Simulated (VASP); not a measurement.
# Ir: surface energy and work function by face, part 3 of 5

Which face of Ir is cheapest, and which holds its electrons hardest?

VASP 6.6.1; PBEsol; plane waves and PAW (Ir).

So far. Step 3 (The bulk reference, job self-consistent run, k-mesh …): The run ends at a pressure of -0.70 GPa. Step 4 (Surface relaxation, 7 atoms, face Ir(111)): The run ended after 14 ionic steps, 0.030 eV below its first step, once the forces on the free atoms met EDIFFG = -0.03.

## 5. Vacuum level and density of states, 7 atoms, face Ir(111)

A static run writes the electrostatic potential without exchange and correlation (LVHAR), which is flat in the vacuum and gives the level to count from. The dipole correction cancels the field that unlike faces would set up across the vacuum.

INCAR reads:

```
SYSTEM = Ir
PREC = Normal
ENCUT = 320
EDIFF = 1E-06
NELM = 120
ISMEAR = 1
SIGMA = 0.15
LREAL = .FALSE.
ALGO = Fast
GGA = PS
NBANDS = 39
LASPH = .TRUE.
LORBIT = 11
LWAVE = .FALSE.
LCHARG = .TRUE.
KPAR = 4
IDIPOL = 3
LDIPOL = .TRUE.
DIPOL = 0.5 0.5 0.5
LVHAR = .TRUE.
LVACPOTAV = .TRUE.
NEDOS = 1500
```

POSCAR reads:

```
Ir
1.0
    2.7105403918      0.0000000000      0.0000000000
    1.3552701959      2.3473968373      0.0000000000
    0.0000000000      0.0000000000     28.2788817741
Ir
7
Direct
    0.0000000000      0.0000000000      0.2670668145
    0.3333333300      0.3333333300      0.3436197621
    0.6666666700      0.6666666700      0.4214408261
    0.0000000000      0.0000000000      0.5000000000
    0.3333333300      0.3333333300      0.5785591739
    0.6666666700      0.6666666700      0.6563802379
    0.0000000000      0.0000000000      0.7329331855
```

KPOINTS reads:

```
Automatic mesh
0
Gamma
15 15 1
0 0 0
```

Potentials, in the order of the species: Ir (PBE family, release 64).

Launch:

```
mpirun -np 4 vasp_std
```

The program printed:

```text
[... set-up lines as in an earlier step ...]
 entering main loop
       N       E                     dE             d eps       ncg     rms          rms(c)
DAV:   1     0.501906120548E+03    0.50191E+03   -0.21061E+04  2122   0.101E+03
DAV:   2    -0.296173626410E+02   -0.53152E+03   -0.49935E+03  2246   0.402E+02
DAV:   3    -0.686316137652E+02   -0.39014E+02   -0.35654E+02  2848   0.982E+01
[... 18 lines left out ...]
RMM:  22    -0.666523457401E+02    0.14606E-02   -0.61279E-04  2872   0.598E-02    0.392E-01
RMM:  23    -0.666504096906E+02    0.19360E-02   -0.21653E-03  3351   0.109E-01    0.146E-01
RMM:  24    -0.666503372684E+02    0.72422E-04   -0.31552E-04  2978   0.356E-02    0.783E-02
RMM:  25    -0.666503600636E+02   -0.22795E-04   -0.33942E-04  2805   0.309E-02    0.402E-02
RMM:  26    -0.666503469892E+02    0.13074E-04   -0.27923E-05  2374   0.209E-02    0.163E-02
RMM:  27    -0.666503483655E+02   -0.13762E-05   -0.15306E-05  1730   0.787E-03    0.924E-03
RMM:  28    -0.666503511863E+02   -0.28208E-05   -0.25326E-06  1282   0.584E-03    0.406E-03
RMM:  29    -0.666503564580E+02   -0.52718E-05   -0.36818E-06  1237   0.522E-03    0.996E-03
RMM:  30    -0.666503559454E+02    0.51264E-06   -0.80260E-07  1141   0.385E-03
 -----------------------------------------------------------------------------
|                                                                             |
|           W    W    AA    RRRRR   N    N  II  N    N   GGGG   !!!           |
|           W    W   A  A   R    R  NN   N  II  NN   N  G    G  !!!           |
|           W    W  A    A  R    R  N N  N  II  N N  N  G       !!!           |
|           W WW W  AAAAAA  RRRRR   N  N N  II  N  N N  G  GGG   !            |
|           WW  WW  A    A  R   R   N   NN  II  N   NN  G    G                |
|           W    W  A    A  R    R  N    N  II  N    N   GGGG   !!!           |
|                                                                             |
|     Did not find any points to average over, which means that no vacuum     |
|     field-free region was found. Please increase the size of  your cell     |
|     in the dimension of the dipole correction to obtain accurate            |
|     workfunction values.                                                    |
|                                                                             |
 -----------------------------------------------------------------------------

 [... a notice as in an earlier step ...]

   1 F= -.66650356E+02 E0= -.66651021E+02  d E =0.199370E-02
```

Run time: 19 s. Hardware: 4 MPI ranks of Intel Xeon 6975P-C (Granite Rapids), shared host; peak memory 0.73 GiB.

OUTCAR, selected parts (step 5):

```text
   NELECT =      63.0000    total number of electrons

 dipolmoment           0.000000      0.000000     -0.000000 electrons x Angstroem

 E-fermi :   3.1342

 k-point     1 :       0.0000    0.0000    0.0000
  band No.  band energies     occupation
    ...
     35       2.4068      2.00000
     36       2.8088      2.00891
     37       3.0645      1.70039
     38       3.0645      1.70039
     39       3.0810      1.56038

  Total       -4.4219311     -4.4219311     -0.4825815      0.0000000     -0.0000000      0.0000000
  in kB      -39.3747604    -39.3747604     -4.2971117      0.0000000     -0.0000000      0.0000000
  external PRESSURE =     -27.6822108 kB  Pullay stress =       0.0000000 kB

 POSITION                                       TOTAL-FORCE (eV/Angst)
 -----------------------------------------------------------------------------------
      0.00000      0.00000      7.55235         0.000000     -0.000000      0.006312
      1.35527      0.78247      9.71718         0.000000     -0.000000     -0.002620
      2.71054      1.56493     11.91788        -0.000000     -0.000000      0.006674
      0.00000      0.00000     14.13944        -0.000000      0.000000      0.000000
      1.35527      0.78247     16.36101         0.000000      0.000000     -0.006674
      2.71054      1.56493     18.56170        -0.000000      0.000000      0.002620
      0.00000      0.00000     20.72653        -0.000000      0.000000     -0.006312
 -----------------------------------------------------------------------------------
    total drift:                                0.000000      0.000000     -0.000000

  FREE ENERGIE OF THE ION-ELECTRON SYSTEM (eV)
  ---------------------------------------------------
  free  energy   TOTEN  =       -66.6503559454 eV

  energy  without entropy=      -66.6523496470  energy(sigma->0) =      -66.65102051

 vacuum level on the upper side and lower side of the slab         8.706         8.706

[... 7 parts as in an earlier step ...]

[... 10 further parts left out ...]
```

This step gave:

```yaml
electronic_cycles: 30
fermi_energy: 3.134 eV
dipole_moment: 0, 0, 0 e·Å
vacuum_levels: 8.706, 8.706 eV
work_functions_of_the_upper_and_lower_face: 5.572, 5.572 eV
```

The planar average of the electrostatic potential oscillates, so the rows of the table below give means over windows of 2.24 Å about each position, cut where the curve ends. Its maxima inside the range that stand out by 2 % of the span (Å: eV): 8.6: -2.29, 10.8: -2.20, 13.0: -1.90, 15.3: -1.90, 17.5: -2.20, 19.6: -2.29. Its minima: 7.5: -18.0, 9.8: -18.6, 11.9: -18.5, 14.1: -18.6, 16.4: -18.5, 18.5: -18.6, 20.8: -18.0.

Zero at the Fermi level. Planar average of the electrostatic potential against height; means over each step:

```tsv
height (Å)	planar average of the electrostatic potential (eV)
1.12	5.58
3.36	5.57
5.60	4.18
7.84	-9.97
10.08	-10.4
12.32	-10.3
14.56	-10.3
16.80	-10.4
19.04	-10.6
21.28	-7.43
23.52	5.44
25.76	5.58
28.00	5.58
```

Density of states in the PAW spheres, an atom over height of the layer and energy from the Fermi level.

Ten even steps from '_' (0.25 states/eV) to '@' (2.00 states/eV), each cell a mean:
```
++++======++++
++--::--::--++
++----::----++
**==--++--==**
++--::::::--++
++--++++++--++
++::==--==::++
==----==----==
**----------**
@@++++==++++@@
####%%##%%####
******##******
::++++++++++::
::==++++++==::
--==========--
::----------::
::--::==::--::
==++------++==
--**==--==**--
..++++++++++..
__==--::--==__
__::::::::::__
```
Columns: height of the layer (Å) from 7.6 to 20.7; rows upwards: energy from the Fermi level (eV) from -7.9 to 0.5.

Valence density in the ca plane at fractional y = 0.000, with atoms of Ir within 0.2 Å of it. It is the smooth field of the valence electrons, not physical close to the nuclei.

Values in e/Å³, 5 rows by 16 columns, each cell a mean:
```
0.4 0.3 0.4 0.6 1.8 0.9 0.4 0.3 0.3 0.4 1.2 1.6 0.2 0.0 0.0 0.0
0.7 0.4 0.8 0.4 0.8 0.5 0.7 0.5 0.6 0.6 0.6 0.7 0.1 0.0 0.0 0.0
0.9 0.5 1.0 0.4 0.5 0.4 0.8 0.7 0.7 0.8 0.4 0.4 0.1 0.0 0.0 0.0
0.6 0.4 0.6 0.5 1.1 0.6 0.6 0.4 0.5 0.5 0.8 1.0 0.1 0.0 0.0 0.0
0.3 0.2 0.3 0.6 2.1 1.0 0.3 0.3 0.3 0.4 1.3 1.9 0.2 0.0 0.0 0.0
```
Columns run along c (16.0 Å, from fractional 0.34 to 0.91 of the cell), rows up along a (2.7 Å). Atoms in or near the plane, at fractional coordinates: Ir at (0.50, 0.00), Ir at (0.73, 0.00).

Only the dipole across the slab is computed (IDIPOL = 3); zeros along the plane are no results.

The program warns that the highest band is occupied in this run, so too few bands may distort its numbers.

The map of layer states is cut here 0.5 eV above the Fermi level, so it leaves out the states above that.

The vacuum level lies 5.57 eV above the Fermi level at the upper face; both faces agree, as the slab has next to no dipole.

The program found no field-free point at its default tolerance, but its printed level agrees with the flat part of the planar average.

On this mesh the fine structure of the density of states is sampling noise, and high empty states may be cut by the number of bands.

## 6. Surface relaxation, 7 atoms, face Ir(100)

INCAR reads:

```
SYSTEM = Ir
PREC = Normal
ENCUT = 320
EDIFF = 1E-05
NELM = 120
ISMEAR = 1
SIGMA = 0.15
LREAL = .FALSE.
ALGO = Fast
GGA = PS
NBANDS = 39
LASPH = .TRUE.
LORBIT = 11
LWAVE = .FALSE.
LCHARG = .FALSE.
KPAR = 4
IBRION = 2
NSW = 40
ISIF = 2
EDIFFG = -0.03
POTIM = 0.4
MAXMIX = 40
```

POSCAR reads:

```
Ir
1.0
    2.7105403918      0.0000000000      0.0000000000
    0.0000000000      2.7105403918      0.0000000000
    0.0000000000      0.0000000000     26.4998489502
Ir
7
Direct
    0.0000000000      0.0000000000      0.2830204800
    0.5000000000      0.5000000000      0.3553469900
    0.0000000000      0.0000000000      0.4276734900
    0.5000000000      0.5000000000      0.5000000000
    0.0000000000      0.0000000000      0.5723265100
    0.5000000000      0.5000000000      0.6446530100
    0.0000000000      0.0000000000      0.7169795200
```

KPOINTS reads:

```
Automatic mesh
0
Gamma
11 11 1
0 0 0
```

Launch:

```
mpirun -np 4 vasp_std
```

The program printed:

```text
[... set-up lines as in an earlier step ...]
 entering main loop
       N       E                     dE             d eps       ncg     rms          rms(c)
DAV:   1     0.488970818585E+03    0.48897E+03   -0.20839E+04  1638   0.997E+02
DAV:   2    -0.273900643846E+02   -0.51636E+03   -0.48375E+03  1709   0.394E+02
DAV:   3    -0.678173065446E+02   -0.40427E+02   -0.36614E+02  2301   0.974E+01
DAV:   4    -0.699295105815E+02   -0.21122E+01   -0.20472E+01  2063   0.233E+01
DAV:   5    -0.700184836934E+02   -0.88973E-01   -0.88248E-01  2416   0.373E+00    0.381E+01
RMM:   6    -0.718605118435E+02   -0.18420E+01   -0.11460E+01  1703   0.221E+01    0.329E+01
RMM:   7    -0.975372061010E+02   -0.25677E+02   -0.58273E+01  2348   0.316E+01    0.433E+01
RMM:   8    -0.845863473511E+02    0.12951E+02   -0.18540E+01  1883   0.186E+01    0.275E+01
RMM:   9    -0.787367932790E+02    0.58496E+01   -0.31943E+01  2156   0.299E+01    0.252E+01
RMM:  10    -0.655911033436E+02    0.13146E+02   -0.75377E+00  1798   0.125E+01    0.892E+00
RMM:  11    -0.657696073060E+02   -0.17850E+00   -0.21614E+00  1858   0.642E+00    0.673E+00
RMM:  12    -0.656898482657E+02    0.79759E-01   -0.56368E-01  1927   0.327E+00    0.545E+00
RMM:  13    -0.655724519811E+02    0.11740E+00   -0.22583E-01  2016   0.151E+00    0.304E+00
RMM:  14    -0.655585308006E+02    0.13921E-01   -0.55400E-02  1953   0.976E-01    0.135E+00
RMM:  15    -0.655520512944E+02    0.64795E-02   -0.65498E-02  1971   0.817E-01    0.169E+00
RMM:  16    -0.655446647835E+02    0.73865E-02   -0.82801E-03  1765   0.532E-01    0.708E-01
RMM:  17    -0.655442278742E+02    0.43691E-03   -0.53713E-03  1776   0.301E-01    0.271E-01
RMM:  18    -0.655437894333E+02    0.43844E-03   -0.13615E-03  1890   0.198E-01    0.171E-01
RMM:  19    -0.655437534222E+02    0.36011E-04   -0.52101E-04  1910   0.108E-01    0.357E-02
RMM:  20    -0.655437615609E+02   -0.81387E-05   -0.19112E-04  1881   0.482E-02    0.399E-02
RMM:  21    -0.655437680153E+02   -0.64544E-05   -0.29638E-05  1098   0.264E-02
   1 F= -.65543768E+02 E0= -.65540162E+02  d E =-.655438E+02
 curvature:   0.00 expect dE= 0.000E+00 dE for cont linesearch  0.000E+00
 trial: gam= 0.00000 g(F)=  0.160E+00 g(S)=  0.000E+00 ort = 0.000E+00 (trialstep = 0.100E+01)
 search vector abs. value=  0.160E+00
 bond charge predicted
       N       E                     dE             d eps       ncg     rms          rms(c)
DAV:   1    -0.656079866715E+02   -0.64225E-01   -0.27102E+01  1652   0.209E+01    0.925E-01
RMM:   2    -0.656420912006E+02   -0.34105E-01   -0.33770E-01  1666   0.436E+00    0.193E+00
RMM:   3    -0.656450215941E+02   -0.29304E-02   -0.11113E-01  1920   0.187E+00    0.101E+00
RMM:   4    -0.656443524988E+02    0.66910E-03   -0.22408E-02  1895   0.740E-01    0.852E-01
RMM:   5    -0.656441243971E+02    0.22810E-03   -0.13092E-02  1701   0.647E-01    0.552E-01
RMM:   6    -0.656437326924E+02    0.39170E-03   -0.29307E-03  1760   0.387E-01    0.305E-01
RMM:   7    -0.656432632812E+02    0.46941E-03   -0.19093E-03  1701   0.184E-01    0.206E-01
RMM:   8    -0.656428305624E+02    0.43272E-03   -0.77974E-04  1820   0.136E-01    0.737E-02
RMM:   9    -0.656428531784E+02   -0.22616E-04   -0.30298E-04  1953   0.708E-02    0.362E-02
RMM:  10    -0.656428774003E+02   -0.24222E-04   -0.85174E-05  1569   0.457E-02    0.234E-02
RMM:  11    -0.656429011418E+02   -0.23741E-04   -0.58326E-05  1287   0.315E-02    0.289E-02
RMM:  12    -0.656429079938E+02   -0.68519E-05   -0.11743E-05   962   0.175E-02
   2 F= -.65642908E+02 E0= -.65639577E+02  d E =-.991400E-01
[...]
3 F= -.65646625E+02 E0= -.65643409E+02  d E =-.102857E+00
[...]
4 F= -.65649612E+02 E0= -.65646280E+02  d E =-.298706E-02
[...]
5 F= -.65650153E+02 E0= -.65646760E+02  d E =-.352790E-02
[...]
6 F= -.65651357E+02 E0= -.65647941E+02  d E =-.120430E-02
[...]
7 F= -.65653555E+02 E0= -.65650124E+02  d E =-.340180E-02
[...]
8 F= -.65652025E+02 E0= -.65648558E+02  d E =-.187185E-02
 curvature:   6.50 expect dE= 0.716E-02 dE for cont linesearch  0.313E-02
 ZBRENT: bracketing found
 ZBRENT: interpolating
 opt :   6.6851  next Energy=   -65.653942 (dE=-0.379E-02)
 bond charge predicted
       N       E                     dE             d eps       ncg     rms          rms(c)
DAV:   1    -0.656492549938E+02    0.27615E-02   -0.46916E+00  1638   0.874E+00    0.369E-01
RMM:   2    -0.656530088064E+02   -0.37538E-02   -0.36074E-02  1658   0.167E+00    0.207E-01
RMM:   3    -0.656537592974E+02   -0.75049E-03   -0.96811E-03  1736   0.596E-01    0.963E-02
RMM:   4    -0.656539404116E+02   -0.18111E-03   -0.31284E-03  2271   0.270E-01    0.562E-02
RMM:   5    -0.656539577781E+02   -0.17367E-04   -0.82023E-05  1472   0.432E-02    0.460E-02
RMM:   6    -0.656539536915E+02    0.40866E-05   -0.20998E-05  1016   0.220E-02
   9 F= -.65653954E+02 E0= -.65650523E+02  d E =-.380080E-02
 curvature:  -0.81 expect dE=-0.788E-04 dE for cont linesearch -0.182E-05
 trial: gam= 0.13049 g(F)=  0.976E-04 g(S)=  0.000E+00 ort = 0.552E-04 (trialstep = 0.227E+01)
 search vector abs. value=  0.135E-03
 reached required accuracy - stopping structural energy minimisation
```

It took 44 s on 4 MPI ranks; peak memory 0.72 GiB.

Parts of OUTCAR (step 6):

```text
   k-points           NKPTS =     21   k-points in BZ     NKDIM =     21   number of bands    NBANDS=     39

   ENCUT  =  320.0 eV  23.52 Ry    4.85 a.u.   3.95  3.95 38.65*2*pi/ulx,y,z

   NELECT =      63.0000    total number of electrons

 E-fermi :   2.3462

 k-point     1 :       0.0000    0.0000    0.0000
  band No.  band energies     occupation
    ...
     29       1.4321      2.00000
     30       1.6213      2.00000
     31       1.8049      2.00000
     32       2.1137      2.05080
     33       2.1137      2.05080
     34       2.3966      0.46486
     35       2.9309     -0.00000
     36       3.1455     -0.00000
     37       3.1455     -0.00000
     38       3.3401     -0.00000
    ...

  Total       -3.8382182     -3.8382182     -0.4356076      0.0000000      0.0000000     -0.0000000
  in kB      -31.5853052    -31.5853052     -3.5846835      0.0000000      0.0000000     -0.0000000
  external PRESSURE =     -22.2517647 kB  Pullay stress =       0.0000000 kB

 POSITION                                       TOTAL-FORCE (eV/Angst)
 -----------------------------------------------------------------------------------
      0.00000      0.00000      7.58046        -0.000000      0.000000      0.028991
      1.35527      1.35527      9.39878         0.000000      0.000000     -0.009048
      0.00000      0.00000     11.33297        -0.000000      0.000000     -0.018513
      1.35527      1.35527     13.24992         0.000000      0.000000     -0.000000
      0.00000      0.00000     15.16688         0.000000      0.000000      0.018513
      1.35527      1.35527     17.10107         0.000000      0.000000      0.009048
      0.00000      0.00000     18.91939         0.000000     -0.000000     -0.028991
 -----------------------------------------------------------------------------------
    total drift:                                0.000000      0.000000      0.000000

  FREE ENERGIE OF THE ION-ELECTRON SYSTEM (eV)
  ---------------------------------------------------
  free  energy   TOTEN  =       -65.6539536915 eV

  energy  without entropy=      -65.6436618424  energy(sigma->0) =      -65.65052308

[... 1 part as in an earlier step ...]

[... 15 further parts left out ...]
```

CONTCAR:

```
Ir
   1.00000000000000
     2.7105403917999999    0.0000000000000000    0.0000000000000000
     0.0000000000000000    2.7105403917999999    0.0000000000000000
     0.0000000000000000    0.0000000000000000   26.4998489502000005
  Ir
     7
Direct
     0.0000000000000000    0.0000000000000000    0.2860566654458002
     0.5000000000000000    0.5000000000000000    0.3546730985703769
     0.0000000000000000    0.0000000000000000    0.4276615414641041
     0.5000000000000000    0.5000000000000000    0.5000000000000000
     0.0000000000000000    0.0000000000000000    0.5723384585358958
     0.5000000000000000    0.5000000000000000    0.6453269014296230
     0.0000000000000000    0.0000000000000000    0.7139433345541998
```

The run keeps the 16 symmetry operations of its start, so it cannot find a distortion of lower symmetry.

Relaxation path:

```tsv
step	energy less that of the first step (eV)	largest force (eV/Å)
1	0.0000	1.0429
2	-0.0991	0.3096
3	-0.1029	0.1430
4	-0.1058	0.0844
5	-0.1064	0.0891
6	-0.1076	0.0612
7	-0.1098	0.0390
8	-0.1083	0.1020
9	-0.1102	0.0290
```

The atoms that moved most (Å):

```tsv
atom	dx	dy	dz	length
Ir1	0.000	0.000	0.080	0.080
Ir7	0.000	0.000	-0.080	0.080
Ir6	0.000	0.000	0.018	0.018
Ir2	0.000	0.000	-0.018	0.018
```

Final coordinates:

```cif
data_structure
_symmetry_space_group_name_H-M 'P 1'
_symmetry_Int_Tables_number 1
_cell_length_a 2.7105
_cell_length_b 2.7105
_cell_length_c 26.4998
_cell_angle_alpha 90.000
_cell_angle_beta 90.000
_cell_angle_gamma 90.000
_cell_volume 194.70
loop_
_atom_site_label
_atom_site_type_symbol
_atom_site_fract_x
_atom_site_fract_y
_atom_site_fract_z
_atom_site_occupancy
Ir1 Ir 0.00000 0.00000 0.28606 1
Ir2 Ir 0.50000 0.50000 0.35467 1
Ir3 Ir 0.00000 0.00000 0.42766 1
Ir4 Ir 0.50000 0.50000 0.50000 1
Ir5 Ir 0.00000 0.00000 0.57234 1
Ir6 Ir 0.50000 0.50000 0.64533 1
Ir7 Ir 0.00000 0.00000 0.71394 1
```

Numbers from this step:

| Quantity | Value |
| --- | --- |
| electronic cycles | 78 |
| free energy (TOTEN) | -65.6540 eV |
| energy at zero smearing | -65.6505 eV |
| Fermi energy | 2.346 eV |

The run ended after 9 ionic steps, 0.110 eV below its first step, once the forces on the free atoms met EDIFFG = -0.03.

## A check: too few bands

The log of the work-function run in step 5 has this warning:

```text
|     Your highest band is occupied at some k-points! Unless you are          |
|     performing a calculation for an insulator or semiconductor, without     |
|     unoccupied bands, you have included TOO FEW BANDS!! Please increase     |
|     the parameter NBANDS in file INCAR to ensure that the highest band      |
|     is unoccupied at all k-points. It is always recommended to include      |
|     a few unoccupied bands to accelerate the convergence of                 |
|     molecular-dynamics runs (even for insulators or semiconductors),        |
|     since the presence of unoccupied bands improves wavefunction            |
|     prediction and helps to suppress 'band-crossings'.                      |
```

With 39 bands, the top one holds electrons at some k points. With no empty band above it, the run can't tell whether further states should hold some too. If they should, the Fermi level and all that follows from it are off.

The log of the same run has this warning:

```text
|     Did not find any points to average over, which means that no vacuum     |
|     field-free region was found. Please increase the size of  your cell     |
|     in the dimension of the dipole correction to obtain accurate            |
|     workfunction values.                                                    |
```

Levels are measured from the potential in the vacuum, so it has to be flat there. Widening the vacuum shows whether it was wide enough.

The rerun has more bands and has 16 Å more vacuum, with the slab unchanged. Changes to INCAR:

```diff
-NBANDS = 39
+NBANDS = 64
```

Started by `mpirun -np 4 vasp_std`, it ends with:

```text
RMM:  41    -0.666501341336E+02   -0.22151E-04   -0.32808E-07  3489   0.160E-03    0.296E-03
RMM:  42    -0.666501352664E+02   -0.11328E-05   -0.13873E-07  3280   0.180E-03    0.190E-03
RMM:  43    -0.666501346817E+02    0.58467E-06   -0.50211E-07  3403   0.371E-03
```

The runs of the test:

| run | bands | cell height (Å) | work function, upper face (eV) | wall time |
| --- | --- | --- | --- | --- |
| first run | 39 | 28.3 | 5.572 | 19 s |
| the same again | 39 | 28.3 | 5.572 | 34 s |
| test | 56 | 36.3 | 5.567 | 68 s |
| rerun | 64 | 44.3 | 5.569 | 1.9 min |

The last step of the series changes these results by at most 0.003 eV, which is about how well the rerun is converged in these settings. The warning on the bands is gone from the rerun's log. The rerun's log still has the warning on the vacuum. The first run was on 4 MPI ranks of Intel Xeon 6975P-C (Granite Rapids), shared host. The new runs used another build of VASP 6.6.1, on 4 MPI ranks of AMD EPYC (Zen 3) in a virtual machine, shared host.

The work function at the upper face goes from 5.572 to 5.569 eV (0.0 %). The other numbers above are still those of the first settings.

(Part 3 of 5 ends here.)

[Lines on the potential files, build, host, timing and source positions are cut from VASP's logs without a mark.]

[Logs are printed without paths, hosts, clocks, repeated set-up lines and the standing remarks that a program may print on its own settings, such as how far it seeks lower states.]

[Hosts, paths, dates, database ids (printed as entryN), source tags and the programs' standing remarks are cut or masked in the printed files.]

[Runs that stopped without an error message from VASP are left out.]

[In band tables of VASP the shares of atoms and orbitals are scaled to a sum of 1 inside the atoms' spheres.]
